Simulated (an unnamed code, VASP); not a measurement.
## P in VASP and in the unnamed code

```
P
1.0
     6.06494    0.00000    0.00000
     0.00000    6.06494    0.00000
     0.00000    0.00000    6.06494
P
8
Direct
  0.50000 0.50000 0.50000
  0.00000 0.00000 0.00000
  0.25000 0.00000 0.50000
  0.50000 0.25000 0.00000
  0.50000 0.75000 0.00000
  0.75000 0.00000 0.50000
  0.00000 0.50000 0.75000
  0.00000 0.50000 0.25000
```

Alike in both runs: task relaxation of cell and atoms; functional PBEsol; k mesh 4 × 4 × 4; occupations gaussian, width 0.1 eV; no spin polarisation.

|  | VASP | unnamed code |
| --- | --- | --- |
| version | VASP 6.6.1 | unnamed code |
| potentials or method | VASP PAW PBE potentials, release 64 (P), cutoff 600 eV | scalar-relativistic, plane waves, PAW |
| valence electrons in the cell | 40 | 40 |

|  | VASP | unnamed code | unnamed code less VASP |
| --- | --- | --- | --- |
| gap on the k mesh at the Fermi level, each at its own relaxed structure (eV) | none | none | - |
| relaxed volume (Å³/atom) | 13.94 | 13.91 | -0.029 |
| relaxed length of the cell vector where the two differ most in proportion (Å) | 4.813 | 4.810 | -0.0033 |

VASP's potentials were made for PBE, not for PBEsol. A gap of «none» marks a metal or a gap that the smearing closes.

Noted on VASP's run: the volume moved by over 15 %; too few bands were computed for a metal, which may touch its energy and stress.

Checking the settings:

There is a warning in the output of the VASP run above:

```
Your highest band is occupied at some k-points! Unless you are
performing a calculation for an insulator or semiconductor, without
unoccupied bands, you have included TOO FEW BANDS!! Please increase
the parameter NBANDS in file INCAR to ensure that the highest band
is unoccupied at all k-points. It is always recommended to include
a few unoccupied bands to accelerate the convergence of
molecular-dynamics runs (even for insulators or semiconductors),
since the presence of unoccupied bands improves wavefunction
prediction and helps to suppress 'band-crossings'.
```

With 25 bands the highest one wasn't always empty. A run without an empty band can't tell whether further states should be occupied, and if they should, its results are off.

The run was repeated with this line in the INCAR, all else as before:

```
NBANDS = 35
```

The warning no longer appears.

|  | first run | second run |
| --- | --- | --- |
| relaxed volume per atom (Å³) | 13.94 | 13.93 |
| relaxed length of the first cell vector (Å) | 4.813 | 4.812 |

Here the values hardly move, which could only be known by checking.

Both runs used VASP 6.6.1, the later one in a build with local bug fixes.
